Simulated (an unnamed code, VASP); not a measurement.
# HfO2: VASP beside the unnamed code, part 2 of 2

Aim: how closely do two programs agree when they are given the same cell, functional and k mesh? The cell is taken from a series of runs on this material, whose earlier steps may have relaxed, scaled, displaced or heated it; both programs get it as it stands.

VASP 6.6.1 and the unnamed code.

So far: The starting structure; VASP: zone-centre phonons, PBE, pair 1.

## Step 3: unnamed code: zone-centre phonons, PBE, pair 1

Level of this step: the unnamed code beside VASP: Kohn-Sham DFT, plane waves, PBE (unnamed code).

The unnamed code runs on its PAW soft_1 files.

The same cell, functional and mesh now go to the unnamed code, which takes its cutoff from its data sets.

Input file input.yaml:

```yaml
crystal:
  lattice:
    - [3.1493265394, 0.0, 0.0]
    - [-1.5746632697, 2.7003928594, 0.0]
    - [0.0, 0.0, 28.7]
  atoms:
    - { symbol: Hf, position: [0.3331550984, 0.6663101969, 0.3484320557] }
    - { symbol: O, position: [0.6667557841, 0.3335115682, 0.3889542649] }
    - { symbol: O, position: [0.6667557841, 0.3335115682, 0.3079098466] }
  periodic: [true, true, false]
kpoints:
  mp_grid: { grid: [12, 12, 1] }
hamiltonian:
  xc: pbe
  pseudopotentials: { kind: paw, paw: { folder: soft_1 } }
scf:
  occupations: { method: fixed }
output:
  eigenvalues: true
phonons:
  method: dfpt
```

Command:

```sh
$ dft run input.yaml --threads 4 --pin off --max-ram 16384MiB --backend cpu --events-out ev --progress --plain --runs-dir out
```

Numbers of over 12 decimals in the logs are rounded to 6 here.

What it wrote:

```text
Warning: crystal.symmetry: narrowed to the stabiliser of the run's FFT grids — unitary ops 4 → 2. A phonons.method: dfpt run fills in the rows of the dynamical matrix that it does not solve by its symmetry operations, which is exact only for operations that map its FFT grids onto themselves: filled in by any other, the frequencies could depend on the order in which like atoms are typed, or, by more than the grids' own error, on where the crystal sits among the grids' points. Excluded: 2 operations. The run can therefore solve more perturbations, solve them on more k-points, or both, and cost more. [rest of the remark cut]
Engine: dft, aarch64-unknown-linux-gnu
Pseudopotentials: kind: paw
Pseudopotential: Hf, paw, valence charge 26, recommended cutoff 420 eV (normal), soft_1/Hf.paw
Pseudopotential: O, paw, valence charge 6, recommended cutoff 420 eV (normal), soft_1/O.paw
Functional definition: PBE
  parameter kappa = 0.804
  parameter beta = 0.066725
  exchange = pbe_x(kappa = kappa, mu = beta*pi^2/3)
  correlation = pbe_c(beta = beta)
Crystal: 3 atoms, lattice volume = 244.077 Å³
Basis set: ecut = 420 eV, 4719 PW (Γ), exchange–correlation on 48×48×384 points (8 copies of the dense FFT grid, shifted against one another)
Bands: 23, of which v1, the nominal top of the filled ones, is band 19 counted from 1 (18 counted from 0)
Symmetry: 4 space group operations
k-points: 43 of 144 (irreducible under 2 space group operations, time reversal used)
Non-local potential: Hf, projectors of the file, l = 0: 3, l = 1: 2, l = 2: 2, l = 3: 3
Non-local potential: O, projectors of the file, l = 0: 2, l = 1: 2, l = 2: 1
PAW form: soft (Blöchl's): semilocal exchange-correlation on the pseudo side does not see the compensation charge
PAW one-centre angular grid: Hf, 590 points (default); XC on 64 Gauss nodes
PAW one-centre angular grid: O, 110 points (default); XC on 64 Gauss nodes
Initial density: superposition of atomic densities (neutral atoms: chi_scale 0, normalization atom)
Initial wavefunctions: pseudopotential atomic-orbital guess
Functional: x = pbe(κ = 0.804, μ = 0.219515), c = pbe(β = 0.066725)
SCF iter   1: F=—  HF=-16864.267139 eV  |F-HF|=—  |Δ(HF+E_count)|=         —  Δρ=7.50e-2  dr2=1.59e1  ethr=3.10e-3  ⟨swp⟩=7.2  Hψ=5366  notcnv=0  defer=71
preconditioner: auto → Resta (q_TF=auto, 2.001 Å⁻¹)  ε∞=1.7  [insulator: Δε(μ)=5.422 eV  Ē_g=17.682 eV  n_scr=18 (ndim 8)  ℏωp=14.3 eV  f_vac=0.806  ε∞_Penn≈1.7  vacuum switching on, ρ_ref=2.3e-2 e/Å³]
SCF iter   2: F=—  HF=-16861.555152 eV  |F-HF|=—  |Δ(HF+E_count)|=    2.71e0  Δρ=5.85e-2  dr2=6.45e0  ethr=3.10e-3  ⟨swp⟩=5.4  Hψ=3672  notcnv=0  defer=61
SCF iter   3: F=—  HF=-16860.261311 eV  |F-HF|=—  |Δ(HF+E_count)|=    1.29e0  Δρ=1.23e-2  dr2=3.27e-1  ethr=3.10e-3  ⟨swp⟩=4.4  Hψ=2933  notcnv=0  defer=75
SCF iter   4: F=—  HF=-16860.233560 eV  |F-HF|=—  |Δ(HF+E_count)|=   2.78e-2  Δρ=5.13e-3  dr2=8.89e-2  ethr=8.61e-4  ⟨swp⟩=3.7  Hψ=2662  notcnv=0  defer=86
SCF iter   5: F=—  HF=-16860.207399 eV  |F-HF|=—  |Δ(HF+E_count)|=   2.62e-2  Δρ=2.03e-3  dr2=1.75e-2  ethr=2.34e-4  ⟨swp⟩=3.2  Hψ=2288  notcnv=0  defer=86
SCF iter   6: F=—  HF=-16860.203520 eV  |F-HF|=—  |Δ(HF+E_count)|=   3.88e-3  Δρ=4.36e-4  dr2=5.78e-4  ethr=4.59e-5  ⟨swp⟩=3.1  Hψ=1919  notcnv=0  defer=86
SCF iter   7: F=—  HF=-16860.203445 eV  |F-HF|=—  |Δ(HF+E_count)|=   7.52e-5  Δρ=1.25e-4  dr2=2.63e-5  ethr=1.52e-6  ⟨swp⟩=3.4  Hψ=2430  notcnv=0  defer=86
SCF iter   8: F=—  HF=-16860.203456 eV  |F-HF|=—  |Δ(HF+E_count)|=   1.13e-5  Δρ=2.47e-5  dr2=8.10e-7  ethr=6.93e-8  ⟨swp⟩=3.6  Hψ=2508  notcnv=0  defer=86
SCF iter   9: F=—  HF=-16860.203458 eV  |F-HF|=—  |Δ(HF+E_count)|=   1.48e-6  Δρ=8.27e-6  dr2=3.22e-7  ethr=2.13e-9  ⟨swp⟩=3.3  Hψ=2348  notcnv=0  defer=85
SCF iter  10: F=—  HF=-16860.203458 eV  |F-HF|=—  |Δ(HF+E_count)|=   8.89e-8  Δρ=1.33e-6  dr2=3.51e-9  ethr=8.49e-10  ⟨swp⟩=3.0  Hψ=1670  notcnv=0  defer=85
SCF iter  11: F=—  HF=-16860.203458 eV  |F-HF|=—  |Δ(HF+E_count)|=   2.05e-9  Δρ=5.10e-7  dr2=5.18e-10  ethr=9.25e-12  ⟨swp⟩=3.7  Hψ=2595  notcnv=0  defer=85
SCF iter  12: F=-16860.203458 eV  HF=-16860.203458 eV  |F-HF|=2.91e-11  |Δ(HF+E_count)|=  6.18e-11  Δρ=1.78e-7  dr2=5.44e-11  ethr=1.00e-12  ⟨swp⟩=18.5  Hψ=9612  notcnv=0
SCF 1 converged in 12 iterations: F = -16860.203458 eV  dr2 = 5.44e-11
  greatest PAW one-centre occupation: 0.999 electrons in one spin orbital (limit 2), on the Hf atom at site 0 (counted from 0), in its partial waves of l = 0
DFPT response loops at Γ: preconditioner auto → none (the input reference at scf.mixing.eps_inf says where Resta's filter doesn't serve); β = 0.50; Broyden in place of MSR1
SCF converged after 12 iterations
Free energy (F): -16860.203458 eV
Harris-Foulkes:  -16860.203458 eV  (|F-HF|=2.91e-11)
Internal energy: -16860.203458 eV  (E = F + TS)
E sigma→0 (E₀):  -16860.203458 eV
Fermi energy:    -8.103051 eV
--- Per-component energies (eV) ---
  E_band       = -859.372378
  E_kinetic    = 740.740594
  E_local      = -103224.846787  (includes V_loc(G=0)·N_el)
  E_nonlocal   = 167.052824
  E_hartree    = 51020.893516
  E_xc         = -408.909794
  E_vxc        = -436.385785  (∫ρ·V_xc dr)
  E_paw        = -8023.731789  (= ΣΔE_a)
  E_vpaw       = -147.722801  (= ΣTr[D̂ρ^β])
  E_aug_tail   = 0.001618  (compensation charges beyond the density's cutoff)
  E_ewald      = 42868.596360
  E_smearing   = -0.000000  (= −TS)
  E_closure    = 0.000000  (closes the sum)
  Σ components = -16860.203458   (vs F -16860.203458, Δ=0.00e0)
--- Band table (eV; the first three rows and the last of 43) ---
  k-point 0: bands = [... 15 lower, -11.1849, -9.8638, -9.8408, -8.2973, -4.5759, -2.8961, -2.1334, -1.9953]
  k-point 1: bands = [... 15 lower, -11.1592, -9.9548, -9.9414, -8.2418, -4.4319, -3.0371, -2.0954, -1.7323]
  k-point 2: bands = [... 15 lower, -10.8801, -10.1899, -10.1824, -8.1552, -4.7349, -2.4174, -2.0585, -1.9653]
  k-point 42: bands = [... 15 lower, -11.1161, -10.1739, -9.8454, -8.2169, -6.0966, -2.4978, -1.1755, -0.2861]
--- Phonons (Γ-DFPT): 9 representative perturbations + reference, on 43 of 144 k-points (Σ response iterations 45) ---
  ASR residual: 1.781e-4 → 0.000e0 eV/Å²; symmetrization residual: 3.835e-6 eV/Å²
  The last average, over the group as it would stand without the narrowing to the FFT grids, took up to 1.981e-6 eV/Å² of the zone centre's force constants
  ASR residual per site (eV/Å²): 1.78e-4 1.15e-4 1.15e-4
  Γ frequencies (cm⁻¹): -198.06 -196.75 0.00 0.00 0.00 354.32 356.40 532.43 681.62
  non-analytic LO–TO correction: not included (Born effective charges unavailable; polar crystals: no LO–TO splitting at Γ)
```

Wall time 70 s (4 threads of Arm Neoverse V2, shared host); peak memory 1.1 GiB.

## Step 4: Differences

Known differences besides the potentials themselves: fixed occupations in the unnamed code, narrow Gaussian smearing in VASP; the unnamed code cuts the interaction across the vacuum, VASP repeats the sheet with a dipole correction (LDIPOL); the data sets hold 38 valence electrons in the unnamed code (on its PAW soft_1 files) and 22 in VASP; the cutoff is 420 eV in the unnamed code and 600 eV in VASP. Total energies have different zeros and are not compared.

Both answers:

```tsv
quantity	unnamed code	VASP	difference
frequency 8 of the sorted lists (cm⁻¹)	532.4	486.8	+45.7
```

That frequency is where the two lists differ most. Here are all the zone-centre modes by rising frequency (cm⁻¹; imaginary ones negative). Three are rigid translations and should lie at zero:

```tsv
program	modes
unnamed code	-198.1, -196.8, 0.0, 0.0, 0.0, 354.3, 356.4, 532.4, 681.6
VASP	-204.3, -203.4, -42.6, -0.1, -0.1, 348.7, 351.0, 486.8, 680.5
```

Not compared: the zone-centre modes one by one (VASP has an acoustic mode far from zero). Where the cell holds vacuum, a pressure given here is an average over it and none of the material.

## Step 5: unnamed code: zone-centre phonons, PBE, pair 2

Second derivatives magnify differences that forces hide, and they need a tight electronic threshold.

The cell is taken from a series of runs on this material, whose earlier steps may have relaxed, scaled, displaced or heated it; both programs get it as it stands.

input.yaml, the sections that differ from step 3:

```yaml
crystal:
  lattice:
    - [3.1181450886, 0.0, 0.0]
    - [-1.5590725443, 2.727396788, 0.0]
    - [0.0, 0.0, 28.7]
  atoms:
    - { symbol: Hf, position: [0.3334790236, 0.6669580471, 0.3484320557] }
    - { symbol: O, position: [0.6665938215, 0.3331876431, 0.3889541712] }
    - { symbol: O, position: [0.6665938215, 0.3331876431, 0.3079099403] }
  periodic: [true, true, false]
# kpoints, hamiltonian, scf, output, phonons: as in step 3
```

What it wrote:

```text
[...]
Crystal: 3 atoms, lattice volume = 244.077 Å³
Basis set: ecut = 420 eV, 4731 PW (Γ), exchange–correlation on 48×48×384 points (8 copies of the dense FFT grid, shifted against one another)
Bands: 23, of which v1, the nominal top of the filled ones, is band 19 counted from 1 (18 counted from 0)
Symmetry: 4 space group operations
[...]
k-point 2: bands = [... 15 lower, -10.8165, -10.1972, -10.1482, -8.1588, -4.7505, -2.4607, -2.0589, -1.8472]
  k-point 42: bands = [... 15 lower, -11.1213, -10.1551, -9.8897, -8.2036, -6.0988, -2.4317, -1.2345, -0.2559]
[...]
ASR residual: 4.004e-5 → 0.000e0 eV/Å²; symmetrization residual: 4.203e-6 eV/Å²
[...]
ASR residual per site (eV/Å²): 4.00e-5 3.70e-5 3.29e-5
  Γ frequencies (cm⁻¹): -198.24 -196.55 0.00 0.00 0.00 354.33 356.41 532.44 681.63
[...]
[key lines of the parts left out:]
SCF converged after 12 iterations
Free energy (F): -16860.203439 eV
Fermi energy:    -8.100786 eV
```

Elapsed: 66 s, on 4 threads of Arm Neoverse V2, shared host; peak memory 1.1 GiB.

## Step 6: VASP: zone-centre phonons, PBE, pair 2

The same cell, functional and mesh now go to VASP, with its own data sets.

Input file INCAR:

```
SYSTEM = HfO2
PREC = Accurate
ENCUT = 600
EDIFF = 1E-08
NELM = 120
ISMEAR = 0
SIGMA = 0.01
LREAL = .FALSE.
ALGO = Normal
GGA = PE
NBANDS = 17
LASPH = .TRUE.
LORBIT = 11
LWAVE = .FALSE.
LCHARG = .FALSE.
ISIF = 2
LDIPOL = .TRUE.
IDIPOL = 3
DIPOL = 0.5 0.5 0.348
LVHAR = .TRUE.
IBRION = 8
GGA_COMPAT = .FALSE.
EFERMI = MIDGAP
NELMDL = -8
KPAR = 2
```

Input file POSCAR:

```
HfO2
1.0
    3.1181450886      0.0000000000      0.0000000000
   -1.5590725443      2.7273967880      0.0000000000
    0.0000000000      0.0000000000     28.7000000000
Hf O
1 2
Direct
    0.3334790236      0.6669580471      0.3484320557
    0.6665938215      0.3331876431      0.3889541712
    0.6665938215      0.3331876431      0.3079099403
```

Input file KPOINTS:

```
Automatic mesh
0
Gamma
12 12 1
0 0 0
```

The projector-augmented-wave data sets are Hf_pv and O (PBE family, release 64).

Command:

```sh
$ mpirun -np 2 vasp_std
```

What it wrote:

```text
[... set-up lines as in an earlier step ...]
 entering main loop
       N       E                     dE             d eps       ncg     rms          rms(c)
DAV:   1     0.150598739507E+03    0.15060E+03   -0.10777E+04  1806   0.107E+03
DAV:   2    -0.116185384680E+02   -0.16222E+03   -0.15575E+03  1961   0.223E+02
DAV:   3    -0.333621587295E+02   -0.21744E+02   -0.21663E+02  1797   0.852E+01
DAV:   4    -0.337621334543E+02   -0.39997E+00   -0.39856E+00  2233   0.126E+01
[...]
DAV:  28    -0.281366871622E+02   -0.11688E-07    0.36981E-10  1009   0.283E-05    0.158E-05
DAV:  29    -0.281366871778E+02   -0.15647E-07    0.33954E-10  1198   0.407E-05    0.152E-06
DAV:  30    -0.281366871798E+02   -0.19538E-08    0.41278E-10  1035   0.145E-05
   1 F= -.28136687E+02 E0= -.28136687E+02  d E =0.000000E+00
 Linear response reoptimize wavefunctions to high precision
DAV:   1    -0.281366871789E+02    0.93837E-09    0.41138E-10  1281   0.793E-06
DAV:   2    -0.281366871789E+02   -0.23647E-10    0.41363E-10   835   0.181E-06
 Linear response DOF=           6
 Linear response progress:
[...]
RMM:  12    -0.360860933172E+00    0.34353E-06   -0.48044E-08  2653   0.573E-05    0.259E-05
RMM:  13    -0.360860991945E+00   -0.58774E-07   -0.61314E-08  2666   0.321E-05    0.176E-05
RMM:  14    -0.360860994360E+00   -0.24146E-08   -0.32506E-08  2782   0.248E-05    0.113E-05
 first order change of Fermi-energy  -0.23551E+00
 force on displaced ion       2 direction 2 :  -0.000  -1.808   0.160
 Linear response progress:
  Degree of freedom:   6/  6
       N       E                     dE             d eps       ncg     rms          rms(c)
RMM:   1    -0.416178593059E+00   -0.41618E+00    0.23305E-01  3558   0.402E+00
RMM:   2    -0.389876963239E+00    0.26302E-01   -0.12701E-02  2389   0.775E-01    0.734E-01
RMM:   3    -0.390283281043E+00   -0.40632E-03   -0.72557E-03  2211   0.460E-01    0.475E-01
RMM:   4    -0.390417811002E+00   -0.13453E-03   -0.36922E-03  2225   0.338E-01    0.293E-01
[...]
RMM:  22    -0.390763212631E+00   -0.24533E-07    0.51181E-08  2434   0.215E-05    0.819E-07
RMM:  23    -0.390763258454E+00   -0.45823E-07    0.82252E-08  2530   0.229E-05    0.207E-07
RMM:  24    -0.390763261262E+00   -0.28085E-08    0.55227E-08  1998   0.187E-05    0.104E-07
 first order change of Fermi-energy  -0.24035E+01
 force on displaced ion       2 direction 3 :   0.000   0.212 -19.047
 Linear response finished
```

Parts of OUTCAR (step 6):

```text
  Total       -0.9573871     -1.4287017     -0.4415598      0.0000000      0.0000000      0.0000000
  in kB       -6.2845127     -9.3783320     -2.8985014      0.0000000      0.0000000      0.0000000
  external PRESSURE =      -6.1871154 kB  Pullay stress =       0.0000000 kB

 POSITION                                       TOTAL-FORCE (eV/Angst)
 -----------------------------------------------------------------------------------
      0.00000      1.81906     10.00000         0.000000     -0.003519      0.000000
      1.55907      0.90873     11.16298         0.000000      0.001760     -0.154119
      1.55907      0.90873      8.83702         0.000000      0.001760      0.154119
 -----------------------------------------------------------------------------------
    total drift:                                0.000001      0.000020     -0.000134

[... 1 part as in an earlier step ...]

[... 1 further part left out ...]
```

## Step 7: Differences

What differs besides the data sets and the points named for the pairs above, as far as they apply: the data sets hold 38 valence electrons in the unnamed code (on its PAW soft_1 files) and 22 in VASP. Total energies have different zeros and are not compared.

Compared:

```tsv
quantity	unnamed code	VASP	difference
frequency 8 of the sorted lists (cm⁻¹)	532.4	486.8	+45.6
```

That frequency is where the two lists differ most. Here are all the zone-centre modes by rising frequency (cm⁻¹; imaginary ones negative). Three are rigid translations and should lie at zero:

```tsv
program	modes
unnamed code	-198.2, -196.6, 0.0, 0.0, 0.0, 354.3, 356.4, 532.4, 681.6
VASP	-204.6, -202.8, -42.6, -0.1, -0.1, 348.9, 350.9, 486.8, 680.5
```

Not compared: the zone-centre modes one by one (VASP has an acoustic mode far from zero). Where the cell holds vacuum, a pressure given here is an average over it and none of the material.

## Step 8: Summary of results

- difference in frequency 8 of the sorted lists (zone-centre phonons, PBE, pair 1): 46 cm⁻¹
- difference in frequency 8 of the sorted lists (zone-centre phonons, PBE, pair 2): 46 cm⁻¹

**Reading.** The difference in frequency 8 of the sorted lists is 46 cm⁻¹ (zone-centre phonons, PBE, pair 1). The data sets hold unlike numbers of valence electrons (38 in the unnamed code and 22 in VASP), so part of the differences may come from the potentials. What causes the difference of the zone-centre phonons, PBE, pair 1 pair stays open here. What causes the difference of the zone-centre phonons, PBE, pair 2 pair stays open here. Such differences can come from data sets, numerical settings and the points named under the comparisons, not from the functional's error against experiment.

## Going back: the dipole correction in a response run

The input of VASP's phonon run in step 6 combines linear response (IBRION = 8) with the dipole correction (LDIPOL). VASP doesn't warn of that, but in this version the combination can spoil the modes that move atoms along the normal. The modes show it: a free slab can be moved in any direction at no cost, so three of them must be zero, yet only two lie within 10 cm⁻¹ of zero.

The rerun leaves the dipole correction out. Changes to INCAR:

```diff
-LDIPOL = .TRUE.
-IDIPOL = 3
-DIPOL = 0.5 0.5 0.348
-LVHAR = .TRUE.
-KPAR = 2
+KPAR = 16
```

KPAR shares the k points among the ranks. Before and after:

| run | LDIPOL |
| --- | --- |
| first run | on |
| rerun | off |
| finite displacements | on |

The modes in cm⁻¹, with imaginary ones negative and each column sorted, so that a row need not be the same vibration throughout:

| no. | first run | rerun | finite displacements | unnamed code, unchanged |
| --- | --- | --- | --- | --- |
| 1 | -204.6 | -204.5 | -204.7 | -198.2 |
| 2 | -202.8 | -202.8 | -203.3 | -196.6 |
| 3 | -42.6 | -0.2 | -0.1 | 0.0 |
| 4 | -0.1 | -0.1 | 0.0 | 0.0 |
| 5 | -0.1 | 0.0 | 0.0 | 0.0 |
| 6 | 348.9 | 348.9 | 348.8 | 354.3 |
| 7 | 350.9 | 350.9 | 351.0 | 356.4 |
| 8 | 486.8 | 524.4 | 530.1 | 532.4 |
| 9 | 680.5 | 679.9 | 679.9 | 681.6 |

Finite displacements (IBRION = 6) are an independent check, and do work with the dipole correction. Row by row, the rerun and that check differ by at most 5.8 cm⁻¹. Differences are taken before rounding. The first run was on 2 MPI ranks of AMD EPYC 7R43 (Zen 3), shared host. The new runs used another build of VASP 6.6.1, on 16 MPI ranks of AMD EPYC (Zen 4) in a virtual machine, shared host.

Other runs of this study shared this setting, and were rerun too (modes are numbered from the lowest):

| run | quantity | first | rerun |
| --- | --- | --- | --- |
| PBE phonon run, first cell vector 3.149 Å | mode 3 (cm⁻¹) | -42.6 | -0.1 |
|  | mode 8 (cm⁻¹) | 486.8 | 524.4 |

Row by row, the first run and the rerun differ most at no. 3 (-42.6 against -0.2 cm⁻¹) and no. 8 (486.8 against 524.4 cm⁻¹). Row by row, the rerun and the unnamed code differ most at no. 1 (-204.5 against -198.2 cm⁻¹) and no. 8 (524.4 against 532.4 cm⁻¹). These values supersede the first ones. Other numbers and conclusions above still rest on the first settings, and may be off too.

[Lines on the potential files, build, host, timing and source positions are cut from VASP's logs without a mark.]

[Logs are printed without paths, hosts, clocks, repeated set-up lines and the standing remarks that a program may print on its own settings, such as how far it seeks lower states.]

[Hosts, paths, dates, database ids (printed as entryN), source tags and the programs' standing remarks are cut or masked in the printed files.]

[VASP runs that did not converge can be left out without a line of their own.]
